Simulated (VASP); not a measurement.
# SnS (F-43m) in VASP: evGW0 quasiparticle levels with PBE

Aim: the evGW0 quasiparticle levels of SnS with PBE.

All numbers are computed with VASP 6.6.1; they aren't measurements. Logs are shortened: lines on timing, memory, paths and dates and some standing lists are left out, and cuts for length are marked.

### Step 1. The crystal as given

Symmetry: F-43m, No. 216, cubic system. The conventional cell has a = 6.530 Å, b = 6.530 Å, c = 6.530 Å, α = 90.00°, β = 90.00°, γ = 90.00°. Around Sn (site symmetry -43m) lie 4 S at 2.83 Å. Around S (site symmetry -43m) lie 4 Sn at 2.83 Å.

Measurements of this composition are mostly on another form, of space group No. 62.

### Step 2. EvGW0 quasiparticle levels, PBE

File POSCAR:

```
SnS
1.0
    0.0000000000      3.2651420000      3.2651420000
    3.2651420000      0.0000000000      3.2651420000
    3.2651420000      3.2651420000      0.0000000000
Sn S
1 1
Direct
    0.0000000000      0.0000000000      0.0000000000
    0.2500000000      0.2500000000      0.2500000000
```

File INCAR.step1:

```
  ALGO = Fast
  EDIFF = 1E-8
  ENCUT = 450
  GGA = PE
  ISMEAR = 0
  LASPH = T
  LCHARG = F
  LREAL = F
  LWAVE = T
  NELM = 100
  PREC = Accurate
  SIGMA = 0.01
```

File INCAR.step2:

```
  ALGO = Exact
  EDIFF = 1E-8
  ENCUT = 450
  GGA = PE
  ISMEAR = 0
  ISTART = 1
  LASPH = T
  LCHARG = F
  LOPTICS = T
  LREAL = F
  LWAVE = T
  NBANDS = 123
  NELM = 1
  PREC = Accurate
  SIGMA = 0.01
```

File INCAR.step3:

```
  ALGO = EVGW0
  EDIFF = 1E-8
  ENCUT = 450
  ENCUTGW = 80
  GGA = PE
  ISMEAR = 0
  ISTART = 1
  LASPH = T
  LCHARG = F
  LREAL = F
  LWAVE = F
  NBANDS = 123
  NBANDSGW = 18
  NELMGW = 4
  NOMEGA = 50
  PREC = Accurate
  PRECFOCK = Fast
  SIGMA = 0.01
```

File KPOINTS:

```
k-points
0
Gamma
  4 4 4
```

Potentials or basis: VASP PAW PBE potentials, release 64 (Sn_d_GW, S_GW).

Run with:

```sh
$ cat potpaw_PBE.64/Sn_d_GW/POTCAR potpaw_PBE.64/S_GW/POTCAR > POTCAR
$ cp INCAR.step1 INCAR
$ mpirun -np 1 vasp_std > vasp.out
$ cp INCAR.step2 INCAR
$ mpirun -np 1 vasp_std > vasp.out
$ cp INCAR.step3 INCAR
$ mpirun -np 1 vasp_std > vasp.out
```

OUTCAR:

```text
EDIFF = 1E-8
   ENCUT = 450
   ENCUTGW = 80
   GGA = PE
   ISMEAR = 0
   ISTART = 1
   LASPH = T
   LREAL = F
   NELMGW = 4
   PREC = Accurate
   PRECFOCK = Fast

 ion  position               nearest neighbor table
   1  0.000  0.000  0.000-
   2  0.250  0.250  0.250-

  LATTYP: Found a face centered cubic cell.
 ALAT       =     6.5302840000

  Lattice vectors:

 A1 = (   0.0000000000,   3.2651420000,   3.2651420000)
 A2 = (   3.2651420000,   0.0000000000,   3.2651420000)
 A3 = (   3.2651420000,   3.2651420000,   0.0000000000)

Analysis of symmetry for initial positions (statically):
=====================================================================
 Subroutine PRICEL returns:
 Original cell was already a primitive cell.

 Routine SETGRP: Setting up the symmetry group for a
 face centered cubic supercell.

 Subroutine GETGRP returns: Found 24 space group operations
 (whereof 24 operations were pure point group operations)
 out of a pool of 48 trial point group operations.

The static configuration has the point symmetry T_d .

Analysis of symmetry for dynamics (positions and initial velocities):
=====================================================================
 Subroutine PRICEL returns:
 Original cell was already a primitive cell.

 Routine SETGRP: Setting up the symmetry group for a
 face centered cubic supercell.

 Subroutine GETGRP returns: Found 24 space group operations
 (whereof 24 operations were pure point group operations)
 out of a pool of 48 trial point group operations.

The dynamic configuration has the point symmetry T_d .

 Subroutine INISYM returns: Found 24 space group operations
 (whereof 24 operations are pure point group operations),
 and found     1 'primitive' translations

----------------------------------------------------------------------------------------

                                     Primitive cell

  volume of cell :      69.6204

  direct lattice vectors                    reciprocal lattice vectors
     0.000000000  3.265142000  3.265142000    -0.153132697  0.153132697  0.153132697
     3.265142000  0.000000000  3.265142000     0.153132697 -0.153132697  0.153132697
     3.265142000  3.265142000  0.000000000     0.153132697  0.153132697 -0.153132697

  length of vectors
     4.617608099  4.617608099  4.617608099     0.265233611  0.265233611  0.265233611

  position of ions in fractional coordinates (direct lattice)
     0.000000000  0.000000000  0.000000000
     0.250000000  0.250000000  0.250000000

  ion indices of the primitive-cell ions
   primitive index   ion index
                 1           1
                 2           2

----------------------------------------------------------------------------------------

 KPOINTS: k-points

Automatic generation of k-mesh.
 Grid dimensions read from file:
 generate k-points for:    4    4    4

 Generating k-lattice:

  Cartesian coordinates                     Fractional coordinates (reciprocal lattice)
    -0.038283174  0.038283174  0.038283174     0.250000000  0.000000000  0.000000000
     0.038283174 -0.038283174  0.038283174     0.000000000  0.250000000  0.000000000
     0.038283174  0.038283174 -0.038283174     0.000000000  0.000000000  0.250000000

  Length of vectors
     0.066308403  0.066308403  0.066308403

  Shift w.r.t. Gamma in fractional coordinates (k-lattice)
     0.000000000  0.000000000  0.000000000

 Subroutine IBZKPT returns following result:
 ===========================================

 Found      8 irreducible k-points:

 Following reciprocal coordinates:
            Coordinates               Weight
  0.000000  0.000000  0.000000      1.000000
  0.250000  0.000000  0.000000      8.000000
  0.500000  0.000000  0.000000      4.000000
  0.250000  0.250000  0.000000      6.000000
  0.500000  0.250000  0.000000     24.000000
 -0.250000  0.250000  0.000000     12.000000
  0.500000  0.500000  0.000000      3.000000
 -0.250000  0.500000  0.250000      6.000000
   k-points           NKPTS =      8   k-points in BZ     NKDIM =     64   number of bands    NBANDS=    123
   number of dos      NEDOS =    301   number of ions     NIONS =      2
   total plane-waves  NPLWV =  32768
   dimension x,y,z NGX =    32 NGY =   32 NGZ =   32
   dimension x,y,z NGXF=    64 NGYF=   64 NGZF=   64
   ions per type =               1   1
   NGX,Y,Z   is equivalent  to a cutoff of  11.52, 11.52, 11.52 a.u.
   NGXF,Y,Z  is equivalent  to a cutoff of  23.04, 23.04, 23.04 a.u.
 SYSTEM =  unknown system
   PREC   = accura    normal or accurate (medium, high low for compatibility)
   ISTART =      1    job   : 0-new  1-cont  2-samecut
   ICHARG =      0    charge: 1-file 2-atom 10-const
   ISPIN  =      1    spin polarized calculation?
   LNONCOLLINEAR =      F non collinear calculations
   LSORBIT =      F    spin-orbit coupling
   LASPH  =      T    aspherical Exc in radial PAW
   ENCUT  =  450.0 eV  33.07 Ry    5.75 a.u.   7.99  7.99  7.99*2*pi/ulx,y,z
   NELM   =     60;   NELMIN=  2; NELMDL=  0     # of ELM steps
   EDIFF  = 0.1E-07   stopping-criterion for ELM
   LREAL  =      F    real-space projection
   EDIFFG = 0.1E-06   stopping-criterion for IOM
   NSW    =      0    number of steps for IOM
   IBRION =     -1    ionic relax: 0-MD 1-quasi-New 2-CG
   NFREE  =      0    steps in history (QN), initial steepest desc. (CG)
   ISIF   =      0    stress and relaxation
   ISYM   =      3    0-nonsym 1-usesym 2-fastsym
   POTIM  = 0.5000    time-step for ionic-motion
   TEBEG  =    0.0;   TEEND  =   0.0 temperature during run
   PSTRESS=    0.0 pullay stress
   NELECT =      20.0000    total number of electrons
   NUPDOWN=      -1.0000    fix difference up-down
   EMIN   =  10.00;   EMAX   =-10.00  energy-range for DOS
   EFERMI =   0.00;   METHOD = LEGACY
   ISMEAR =     0;   SIGMA  =   0.01  broadening in eV -4-tet -1-fermi 0-gaus
   EFERMI_NEDOS =   21; number of points for ismear=-14 and -15
   IALGO  =     38    algorithm
   IMIX   =      4    mixing-type and parameters
     AMIX     =   0.40;   BMIX     =  1.00
     AMIX_MAG =   1.60;   BMIX_MAG =  1.00
  volume/ion in A,a.u.               =      34.81       234.91
  Fermi-wavevector in a.u.,A,eV,Ry     =   1.080205  2.041291 15.875854  1.166842
  Thomas-Fermi vector in A             =   2.216190
   LORBIT       =      0    0 simple, 1 ext, 2 COOP (PROOUT), +10 PAW based schemes
   GGA     = PE    functional components
   LHFCALC =     T    Hartree Fock is set to
   PRECFOCK=fast      Normal, Fast or Accurate (Low or Medium for compatibility)
   ENCUT4O =  -1.0   cutoff for four orbital integrals eV
   NKREDX  =     1    reduce k-point grid by
   NKREDY  =     1    reduce k-point grid by
   NKREDZ  =     1    reduce k-point grid by
   AEXX    =    1.0000 exact exchange contribution
   HFSCREEN=    0.0000 screening length (either q_TF or 0.3 A-1)
   HFSCREENC=   0.0000 screening length for correlation (either q_TF or 0.3 A-1)
   ENCUTFOCK=  -1.0 apply spherical cutoff to Coloumb kernel
   IVDW    =     0    specifies the selected vdW correction
   LEPSILON=     F    determine dielectric tensor
   LRPA    =     F    only Hartree local field effects (RPA)
   LRPAFORCE           =     F    calculate RPA forces
   ENCUTGW             =  80.0    cutoff for response function in eV
   ENCUTGWSOFT         =  64.0    soft cutoff for Coulomb kernel in GW response function in eV
   ENCUTLF             =  -1.0    cutoff for local field effects
   NELMGW              =     4    number of iterations in solving QP/BSE equation
   NELMHF              =     1    number of iterations in the inner HF iteration
   NKREDLFX            =     1    NKREDLFY  =   1   NKREDLFZ  =   1
 non-spin polarized calculation
 Gauss-broadening in eV      SIGMA  =   0.01
  energy-cutoff  :      450.00
  volume of cell :       69.62
 maximum number of plane-waves:      1540
  NGX = 18; NGY = 18; NGZ = 18
   NGX = 15   NGY = 15   NGZ = 15
 maximum number of plane-waves:       125
 NGX is ok and might be reduce to    14

 QP shifts <psi_nk| G(iteration)W_0 |psi_nk>: iteration 1
 for sc-GW calculations column KS-energies equals QP-energies in previous step
 and V_xc(KS)=  KS-energies - (<T + V_ion + V_H > + <T+V_H+V_ion>^1  + <V_x>^1)

 k-point   1 :       0.0000    0.0000    0.0000
  band No.  KS-energies  QP-energies   sigma(KS)   V_xc(KS)     V^pw_x(r,r')   Z            occupation Imag(sigma)

      1     -19.1986     -21.6229     -21.2401     -17.5112     -27.0648       0.6501       2.0000       0.3748
      2     -19.1986     -21.6229     -21.2401     -17.5112     -27.0648       0.6501       2.0000       0.3748
      3     -19.1986     -21.6229     -21.2401     -17.5112     -27.0648       0.6501       2.0000       0.3748
      4     -19.1867     -21.5974     -21.2321     -17.5172     -27.0424       0.6489       2.0000       0.3490
      5     -19.1867     -21.5974     -21.2321     -17.5172     -27.0424       0.6489       2.0000       0.3490
      6     -10.5105     -10.4298     -12.6246     -12.7664     -20.4974       0.5690       2.0000       1.3071
[... 152 lines left out ...]
      5     -19.1849     -21.6108     -21.2344     -17.5195     -27.0438       0.6530       2.0000       0.3499
      6      -9.7716      -9.7539     -13.4812     -13.5110     -21.0471       0.5926       2.0000       1.1996
[... 10 lines left out ...]
     17      11.7020      12.0406      -8.7890      -9.2490      -3.8119       0.7361       0.0000      -0.4531
     18      14.3274      14.7146      -8.9095      -9.4351      -3.4736       0.7366       0.0000      -0.7728

 QP shifts <psi_nk| G(iteration)W_0 |psi_nk>: iteration 2

 k-point   1 :       0.0000    0.0000    0.0000
  band No. old QP-enery  QP-energies   sigma(KS)   T+V_ion+V_H  V^pw_x(r,r')   Z            occupation Imag(sigma)

      1     -21.6229     -22.4570     -21.2197      -1.6874     -27.0648       0.6495       2.0000       0.3680
      2     -21.6229     -22.4570     -21.2197      -1.6874     -27.0648       0.6495       2.0000       0.3680
      3     -21.6229     -22.4570     -21.2197      -1.6874     -27.0648       0.6495       2.0000       0.3680
      4     -21.5974     -22.4386     -21.2149      -1.6694     -27.0424       0.6537       2.0000       0.3416
      5     -21.5974     -22.4386     -21.2149      -1.6694     -27.0424       0.6537       2.0000       0.3416
      6     -10.4298     -10.4691     -12.7549       2.2559     -20.4974       0.5675       2.0000       1.1804
[... 152 lines left out ...]
      5     -21.6108     -22.4320     -21.2116      -1.6654     -27.0438       0.6486       2.0000       0.3429
      6      -9.7539      -9.7831     -13.5420       3.7395     -21.0471       0.6007       2.0000       1.1454
[... 10 lines left out ...]
     17      12.0406      12.0863      -8.8483      20.9511      -3.8119       0.7355       0.0000      -0.4761
     18      14.7146      14.7527      -8.9959      23.7624      -3.4736       0.7339       0.0000      -0.8201

 QP shifts <psi_nk| G(iteration)W_0 |psi_nk>: iteration 3

 k-point   1 :       0.0000    0.0000    0.0000
  band No. old QP-enery  QP-energies   sigma(KS)   T+V_ion+V_H  V^pw_x(r,r')   Z            occupation Imag(sigma)

      1     -22.4570     -22.7434     -21.2121      -1.6874     -27.0648       0.6471       2.0000       0.3645
      2     -22.4570     -22.7434     -21.2121      -1.6874     -27.0648       0.6471       2.0000       0.3645
      3     -22.4570     -22.7434     -21.2121      -1.6874     -27.0648       0.6471       2.0000       0.3645
      4     -22.4386     -22.7199     -21.2027      -1.6694     -27.0424       0.6487       2.0000       0.3393
      5     -22.4386     -22.7199     -21.2027      -1.6694     -27.0424       0.6487       2.0000       0.3393
      6     -10.4691     -10.4919     -12.7651       2.2559     -20.4974       0.5686       2.0000       1.1687
[... 152 lines left out ...]
      5     -22.4320     -22.7195     -21.2071      -1.6654     -27.0438       0.6526       2.0000       0.3385
      6      -9.7831      -9.8008     -13.5520       3.7395     -21.0471       0.6009       2.0000       1.1372
[... 10 lines left out ...]
     17      12.0863      12.0926      -8.8562      20.9511      -3.8119       0.7356       0.0000      -0.4786
     18      14.7527      14.7567      -9.0042      23.7624      -3.4736       0.7356       0.0000      -0.8231

 QP shifts <psi_nk| G(iteration)W_0 |psi_nk>: iteration 4

 k-point   1 :       0.0000    0.0000    0.0000
  band No. old QP-enery  QP-energies   sigma(KS)   T+V_ion+V_H  V^pw_x(r,r')   Z            occupation Imag(sigma)

      1     -22.7434     -22.8424     -21.2092      -1.6874     -27.0648       0.6461       2.0000       0.3635
      2     -22.7434     -22.8424     -21.2092      -1.6874     -27.0648       0.6461       2.0000       0.3635
      3     -22.7434     -22.8424     -21.2092      -1.6874     -27.0648       0.6461       2.0000       0.3635
      4     -22.7199     -22.8187     -21.2017      -1.6694     -27.0424       0.6532       2.0000       0.3377
      5     -22.7199     -22.8187     -21.2017      -1.6694     -27.0424       0.6532       2.0000       0.3377
      6     -10.4919     -10.5009     -12.7636       2.2559     -20.4974       0.5685       2.0000       1.1688
[... 151 lines left out ...]
      4     -22.7201     -22.8196     -21.2011      -1.6713     -27.0423       0.6528       2.0000       0.3393
      5     -22.7201     -22.8167     -21.2026      -1.6654     -27.0438       0.6528       2.0000       0.3393
      6      -9.8008      -9.8083     -13.5528       3.7395     -21.0471       0.6008       2.0000       1.1366
[... 10 lines left out ...]
     17      12.0926      12.0934      -8.8573      20.9511      -3.8119       0.7361       0.0000      -0.4789
     18      14.7567      14.7571      -9.0052      23.7624      -3.4736       0.7356       0.0000      -0.8232
```

Wall time 13 min (1 thread of AMD EPYC 7R13 (Zen 3), shared host); peak memory 0.58 GiB.

What came out:

| Item | Value |
| --- | --- |
| Band gap on the k mesh, mean-field level | 0.18 eV, indirect (least direct gap 0.75 eV) |
| Quasiparticle gap | 0.41 eV |
| Least direct quasiparticle gap | 1.12 eV |

Mean-field levels at points of the mesh, in eV from the valence-band top:
| k point | band 6 | band 7 | band 8 | band 9 | band 10 | band 11 | band 12 | band 13 | band 14 |
| --- | --- | --- | --- | --- | --- | --- | --- | --- | --- |
| (0.00, 0.00, 0.00) | -12.98 | -4.99 | -2.38 | -2.38 | -2.38 | 1.81 | 1.81 | 1.81 | 5.45 |
| (0.50, 0.00, 0.00) | -12.44 | -7.05 | -2.86 | -2.86 | -2.04 | 2.50 | 2.50 | 3.18 | 6.89 |
| (0.50, 0.50, 0.00) | -12.25 | -7.32 | -3.52 | -3.52 | -0.56 | 0.18 | 4.46 | 4.46 | 5.55 |

Quasiparticle gap after each update of the energies (eV): 0.36, 0.40, 0.41, 0.41

Caveat: screening cutoff and mesh are small and nothing is extrapolated, so the quasiparticle values aren't converged; spin-orbit coupling is left out, which moves the levels of the heavy elements.

Follow-up:

The output of the VASP run above holds a warning:

```
Automatic setting of frequency mesh for GW failed. Frequency mesh
properly not suitable for determining QP energies. Consider
increasing number of kpoints.
```

The frequency grid, with NOMEGA = 50 and OMEGAMAX left to VASP, is too coarse for a Kohn–Sham gap of 0.18 eV. The warning speaks of k-points, but it appears when OMEGAMAX/NOMEGA is more than about half the Kohn–Sham gap, and a denser frequency grid ends it on the same k mesh.

The run was repeated with these lines in the INCAR, all else as before:

```
NOMEGA = 352
OMEGAMAX = 30
```

The warning no longer appears. A third run, with NOMEGA = 528, tests whether that is enough.

|  | first run | second run | third run |
| --- | --- | --- | --- |
| quasiparticle gap (eV) | 0.41 | 0.37 | 0.37 |
| least direct quasiparticle gap (eV) | 1.12 | 1.07 | 1.06 |

Here the coarse grid did little harm: the three values of the gap lie within 0.04 eV, and those of the direct gap within 0.06 eV. That could only be known by checking. The k mesh, the bands and the response cutoff are unchanged, so this says nothing about their convergence.

All runs used VASP 6.6.1, the later ones in a build with local bug fixes that don't change this comparison. The second took 19 min on one core of an Intel Xeon Platinum 8375C, on a shared host.
